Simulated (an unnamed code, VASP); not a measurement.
# Two plane-wave programs on GeB4P

Contents of INCAR:

```
SYSTEM = GeB4P
PREC = Accurate
ENCUT = 600
EDIFF = 1E-7
ISMEAR = 0
SIGMA = 0.1
LREAL = .False.
LASPH = .True.
NELM = 80
ALGO = Normal
ISIF = 3
LWAVE = .False.
LCHARG = .False.
GGA = PE
IBRION = 2
NSW = 100
EDIFFG = -0.01
```

File KPOINTS:

```
regular mesh
0
Gamma
  14 14 6
  0 0 0
```

Contents of POSCAR:

```
GeB4P
1.0
    2.7657620716      0.0000000000      0.0000000000
    0.0000000000      2.7657620716      0.0000000000
    0.0000000000      0.0000000000      7.7918311950
Ge B P
1 4 1
Direct
    0.0000000000      0.0000000000      0.0000000000
    0.5000000000      0.0000000000      0.7058450068
    0.0000000000      0.5000000000      0.2941549932
    0.5000000000      0.0000000000      0.2941549932
    0.0000000000      0.5000000000      0.7058450068
    0.5000000000      0.5000000000      0.5000000000
```

Input for the unnamed code:

```yaml
crystal:
  lattice:
    - [2.7657620716, 0.0, 0.0]
    - [0.0, 2.7657620716, 0.0]
    - [0.0, 0.0, 7.791831195]
  atoms:
    - { symbol: Ge, position: [0.0, 0.0, 0.0] }
    - { symbol: B, position: [0.5, 0.0, 0.7058450068] }
    - { symbol: B, position: [0.0, 0.5, 0.2941549932] }
    - { symbol: B, position: [0.5, 0.0, 0.2941549932] }
    - { symbol: B, position: [0.0, 0.5, 0.7058450068] }
    - { symbol: P, position: [0.5, 0.5, 0.5] }
basis:
  ecutwfc: 420
kpoints:
  mp_grid: { grid: [14, 14, 6] }
hamiltonian:
  xc: pbe
scf:
  occupations: { method: gaussian, width: 0.1 }
output:
  forces: true
  stress: true
  eigenvalues: true
  write_density: true
  write_potential: true
  elf: true
  volumetric_format: npy
relax:
  adjacent_minimum: "off"
  f_tol: 0.01
  max_steps: 80
  cell: { stress_tol: 0.05 }
```

Change from the starting cell: species swapped into the Mg4SiGe type (P4/mmm, No. 123).

Alike in both runs: task relaxation of cell and atoms; functional PBE; k mesh 14 × 14 × 6; occupations gaussian, width 0.1 eV; no spin polarisation.

|  | VASP | unnamed code |
| --- | --- | --- |
| version | VASP 6.6.1 | unnamed code |
| potentials or method | VASP PAW PBE potentials, release 64 (Ge_d, B, P) | scalar-relativistic, plane waves, PAW |
| plane-wave cutoff (eV) | 600 | 420 |
| valence electrons in the cell | 31 | 31 |

|  | VASP | unnamed code | unnamed code less VASP |
| --- | --- | --- | --- |
| gap on the k mesh at the Fermi level, each at its own relaxed structure (eV) | none | none | - |
| relaxed volume (Å³/atom) | 9.84 | 9.84 | 0.000 |
| relaxed length of the cell vector where the two differ most in proportion (Å) | 7.429 | 7.432 | +0.0031 |

A gap of «none» marks a metal or a gap that the smearing closes.

Noted on VASP's run: too few bands were computed for a metal, which may touch its energy and stress.

Cost of the runs:

- unnamed code: 100 s of wall time on 1 thread of an Arm Neoverse V1, started by `dft run input.yaml --threads 1 --pin off --max-ram 2560MiB --backend cpu --events-out ev --progress --plain --runs-dir out`.

Each run was timed once on a shared host, so it is rough. The unnamed code's time covers its whole relaxation, of 7 steps. The unnamed code was a development build.

Follow-up:

The output of the VASP run above holds a warning:

```
Your highest band is occupied at some k-points! Unless you are
performing a calculation for an insulator or semiconductor, without
unoccupied bands, you have included TOO FEW BANDS!! Please increase
the parameter NBANDS in file INCAR to ensure that the highest band
is unoccupied at all k-points. It is always recommended to include
a few unoccupied bands to accelerate the convergence of
molecular-dynamics runs (even for insulators or semiconductors),
since the presence of unoccupied bands improves wavefunction
prediction and helps to suppress 'band-crossings'.
```

With 19 bands the highest one wasn't always empty. A run without an empty band can't tell whether further states should be occupied, and if they should, its results are off.

So the calculation was run again with this line in the INCAR, and nothing else changed:

```
NBANDS = 27
```

The warning no longer appears.

|  | first run | second run |
| --- | --- | --- |
| relaxed volume per atom (Å³) | 9.84 | 9.84 |
| relaxed length of the third cell vector (Å) | 7.429 | 7.429 |

Here the values hardly move, which could only be known by checking.

Both runs used VASP 6.6.1, the later one in a build with local bug fixes.
